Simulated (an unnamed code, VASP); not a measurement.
# Cross-check of HfO2 between VASP and the unnamed code

Aim: how closely do two programs agree when they are given the same cell, functional and k mesh? The cell is taken from a series of runs on this material, whose earlier steps may have relaxed, scaled, displaced or heated it; both programs get it as it stands.

Program: the unnamed code. Level of theory: plane waves, with VASP 6.6.1 beside it; PBE. Results are calculated unless marked as measured.

**1. The starting structure**

The cell holds 3 atoms: 1 Hf and 2 O. Cell: a = 3.252 Å, b = 3.252 Å, c = 28.308 Å, α = 90.0°, β = 90.0°, γ = 120.0°. Vacuum lies along c.

**2. The unnamed code: zone-centre phonons, PBE, pair 1**

The unnamed code runs on its PAW soft_1 files.

Second derivatives magnify differences that forces hide, and they need a tight electronic threshold.

Input file input.yaml:

```yaml
crystal:
  lattice:
    - [3.2523832784, 0.0, 0.0]
    - [-1.6261916392, 2.816646542, 0.0]
    - [0.0, 0.0, 28.308]
  atoms:
    - { symbol: Hf, position: [0.0, 0.0, 0.3532570298] }
    - { symbol: O, position: [0.3333333333, 0.6666666667, 0.3875245385] }
    - { symbol: O, position: [0.6666666667, 0.3333333333, 0.3189895211] }
  periodic: [true, true, false]
kpoints:
  mp_grid: { grid: [9, 9, 1] }
hamiltonian:
  xc: pbe
  pseudopotentials: { kind: paw, paw: { folder: soft_1 } }
scf:
  occupations: { method: fixed }
output:
  eigenvalues: true
phonons:
  method: dfpt
```

Run with:

```sh
$ dft run input.yaml --threads 4 --pin off --max-ram 16384MiB --backend cpu --events-out ev --progress --plain --runs-dir out
```

Numbers of over 12 decimals in the logs are rounded to 6 here.

Log:

```text
Warning: crystal.symmetry: narrowed to the stabiliser of the run's FFT grids — unitary ops 12 → 6. A phonons.method: dfpt run fills in the rows of the dynamical matrix that it does not solve by its symmetry operations, which is exact only for operations that map its FFT grids onto themselves: filled in by any other, the frequencies could depend on the order in which like atoms are typed, or, by more than the grids' own error, on where the crystal sits among the grids' points. Excluded: 6 operations. The run can therefore solve more perturbations, solve them on more k-points, or both, and cost more. [rest of the remark cut]
Engine: dft, aarch64-unknown-linux-gnu
Pseudopotentials: kind: paw
Pseudopotential: Hf, paw, valence charge 26, recommended cutoff 420 eV (normal), soft_1/Hf.paw
Pseudopotential: O, paw, valence charge 6, recommended cutoff 420 eV (normal), soft_1/O.paw
Functional definition: PBE
  parameter kappa = 0.804
  parameter beta = 0.066725
  exchange = pbe_x(kappa = kappa, mu = beta*pi^2/3)
  correlation = pbe_c(beta = beta)
Crystal: 3 atoms, lattice volume = 259.324 Å³
Basis set: ecut = 420 eV, 5159 PW (Γ), exchange–correlation on 48×48×384 points (8 copies of the dense FFT grid, shifted against one another)
Bands: 23, of which v1, the nominal top of the filled ones, is band 19 counted from 1 (18 counted from 0)
Symmetry: 12 space group operations
k-points: 25 of 81 (irreducible under 2 space group operations, time reversal used)
Non-local potential: Hf, projectors of the file, l = 0: 3, l = 1: 2, l = 2: 2, l = 3: 3
Non-local potential: O, projectors of the file, l = 0: 2, l = 1: 2, l = 2: 1
PAW form: soft (Blöchl's): semilocal exchange-correlation on the pseudo side does not see the compensation charge
PAW one-centre angular grid: Hf, 590 points (default); XC on 64 Gauss nodes
PAW one-centre angular grid: O, 110 points (default); XC on 64 Gauss nodes
Initial density: superposition of atomic densities (neutral atoms: chi_scale 0, normalization atom)
Initial wavefunctions: pseudopotential atomic-orbital guess
Functional: x = pbe(κ = 0.804, μ = 0.219515), c = pbe(β = 0.066725)
SCF iter   1: F=—  HF=-16865.931673 eV  |F-HF|=—  |Δ(HF+E_count)|=         —  Δρ=7.33e-2  dr2=1.49e1  ethr=3.10e-3  ⟨swp⟩=6.4  Hψ=2939  notcnv=0  defer=43
preconditioner: auto → none  [insulator: Δε(μ)=7.678 eV  Ē_g=17.997 eV  n_scr=16 (ndim 8)  ℏωp=13.8 eV  f_vac=0.810  ε∞_Penn≈1.6]
SCF iter   2: F=—  HF=-16863.689426 eV  |F-HF|=—  |Δ(HF+E_count)|=    2.24e0  Δρ=6.50e-2  dr2=8.03e0  ethr=3.10e-3  ⟨swp⟩=5.0  Hψ=2079  notcnv=0  defer=39
SCF iter   3: F=—  HF=-16861.878588 eV  |F-HF|=—  |Δ(HF+E_count)|=    1.81e0  Δρ=1.11e-2  dr2=2.68e-1  ethr=3.10e-3  ⟨swp⟩=4.4  Hψ=1764  notcnv=0  defer=49
SCF iter   4: F=—  HF=-16861.850779 eV  |F-HF|=—  |Δ(HF+E_count)|=   2.78e-2  Δρ=3.87e-3  dr2=3.49e-2  ethr=7.06e-4  ⟨swp⟩=4.0  Hψ=1485  notcnv=0  defer=49
SCF iter   5: F=—  HF=-16861.843179 eV  |F-HF|=—  |Δ(HF+E_count)|=   7.60e-3  Δρ=1.10e-3  dr2=4.34e-3  ethr=9.18e-5  ⟨swp⟩=3.0  Hψ=1308  notcnv=0  defer=49
SCF iter   6: F=—  HF=-16861.842085 eV  |F-HF|=—  |Δ(HF+E_count)|=   1.09e-3  Δρ=1.83e-4  dr2=7.49e-5  ethr=1.14e-5  ⟨swp⟩=3.6  Hψ=1327  notcnv=0  defer=49
SCF iter   7: F=—  HF=-16861.842069 eV  |F-HF|=—  |Δ(HF+E_count)|=   1.52e-5  Δρ=9.28e-5  dr2=1.77e-5  ethr=1.97e-7  ⟨swp⟩=4.0  Hψ=1497  notcnv=0  defer=50
SCF iter   8: F=—  HF=-16861.842073 eV  |F-HF|=—  |Δ(HF+E_count)|=   3.85e-6  Δρ=4.96e-5  dr2=9.18e-6  ethr=4.67e-8  ⟨swp⟩=2.9  Hψ=1197  notcnv=0  defer=47
SCF iter   9: F=—  HF=-16861.842072 eV  |F-HF|=—  |Δ(HF+E_count)|=   1.10e-6  Δρ=1.26e-5  dr2=5.56e-7  ethr=2.42e-8  ⟨swp⟩=3.6  Hψ=1343  notcnv=0  defer=43
SCF iter  10: F=—  HF=-16861.842068 eV  |F-HF|=—  |Δ(HF+E_count)|=   3.82e-6  Δρ=1.93e-6  dr2=1.25e-8  ethr=1.46e-9  ⟨swp⟩=2.7  Hψ=1160  notcnv=0  defer=45
SCF iter  11: F=—  HF=-16861.842068 eV  |F-HF|=—  |Δ(HF+E_count)|=   4.01e-9  Δρ=1.99e-7  dr2=1.15e-10  ethr=3.28e-11  ⟨swp⟩=4.0  Hψ=1600  notcnv=0  defer=45
SCF iter  12: F=-16861.842068 eV  HF=-16861.842068 eV  |F-HF|=2.55e-11  |Δ(HF+E_count)|=  5.82e-11  Δρ=6.02e-8  dr2=4.98e-12  ethr=1.00e-12  ⟨swp⟩=21.0  Hψ=6515  notcnv=0
SCF 1 converged in 12 iterations: F = -16861.842068 eV  dr2 = 4.98e-12
  greatest PAW one-centre occupation: 0.999 electrons in one spin orbital (limit 2), on the Hf atom at site 0 (counted from 0), in its partial waves of l = 0
DFPT response loops at Γ: preconditioner auto → none (the input reference at scf.mixing.eps_inf says where Resta's filter doesn't serve); β = 0.50; Broyden in place of MSR1
SCF converged after 12 iterations
Free energy (F): -16861.842068 eV
Harris-Foulkes:  -16861.842068 eV  (|F-HF|=2.55e-11)
Internal energy: -16861.842068 eV  (E = F + TS)
E sigma→0 (E₀):  -16861.842068 eV
Fermi energy:    -7.854871 eV
--- Per-component energies (eV) ---
  E_band       = -817.366792
  E_kinetic    = 740.511997
  E_local      = -96345.737685  (includes V_loc(G=0)·N_el)
  E_nonlocal   = 168.779419
  E_hartree    = 47602.874016
  E_xc         = -408.876809
  E_vxc        = -436.347437  (∫ρ·V_xc dr)
  E_paw        = -8025.439642  (= ΣΔE_a)
  E_vpaw       = -150.322781  (= ΣTr[D̂ρ^β])
  E_aug_tail   = 0.001517  (compensation charges beyond the density's cutoff)
  E_ewald      = 39406.045119
  E_smearing   = -0.000000  (= −TS)
  E_closure    = 0.000000  (closes the sum)
  Σ components = -16861.842068   (vs F -16861.842068, Δ=0.00e0)
--- Band table (eV; the first three rows and the last of 25) ---
  k-point 0: bands = [... 15 lower, -11.0435, -8.4263, -8.0522, -8.0522, -2.7116, -2.7116, -2.3712, -0.5496]
  k-point 1: bands = [... 15 lower, -10.9052, -8.5701, -8.2331, -8.2251, -2.7354, -2.4301, -2.0134, -0.4354]
  k-point 2: bands = [... 15 lower, -10.6340, -9.3589, -8.5706, -7.9543, -2.8193, -1.7906, -1.5547, -0.1941]
  k-point 24: bands = [... 15 lower, -10.2813, -9.2489, -9.1217, -7.9803, -2.4097, -2.0081, -1.1714, 1.1694]
--- Phonons (Γ-DFPT): 6 representative perturbations + reference, on 25 of 81 k-points (Σ response iterations 27) ---
  ASR residual: 7.713e-5 → 0.000e0 eV/Å²; symmetrization residual: 5.336e-6 eV/Å²
  The last average, over the group as it would stand without the narrowing to the FFT grids, took up to 1.527e-5 eV/Å² of the zone centre's force constants
  ASR residual per site (eV/Å²): 2.34e-5 5.45e-5 7.71e-5
  Γ frequencies (cm⁻¹): 0.00 0.00 0.00 257.22 257.22 505.07 505.07 522.27 537.73
  non-analytic LO–TO correction: not included (Born effective charges unavailable; polar crystals: no LO–TO splitting at Γ)
```

Wall time 35 s (4 threads of Arm Neoverse V1, shared host); peak memory 0.95 GiB.

(Part 1 of 3 ends here.)

[Lines on the potential files, build, host, timing and source positions are cut from VASP's logs without a mark.]

[Logs are printed without paths, hosts, clocks, repeated set-up lines and the standing remarks that a program may print on its own settings, such as how far it seeks lower states.]

[Hosts, paths, dates, database ids (printed as entryN), source tags and the programs' standing remarks are cut or masked in the printed files.]

[VASP runs that did not converge can be left out without a line of their own.]
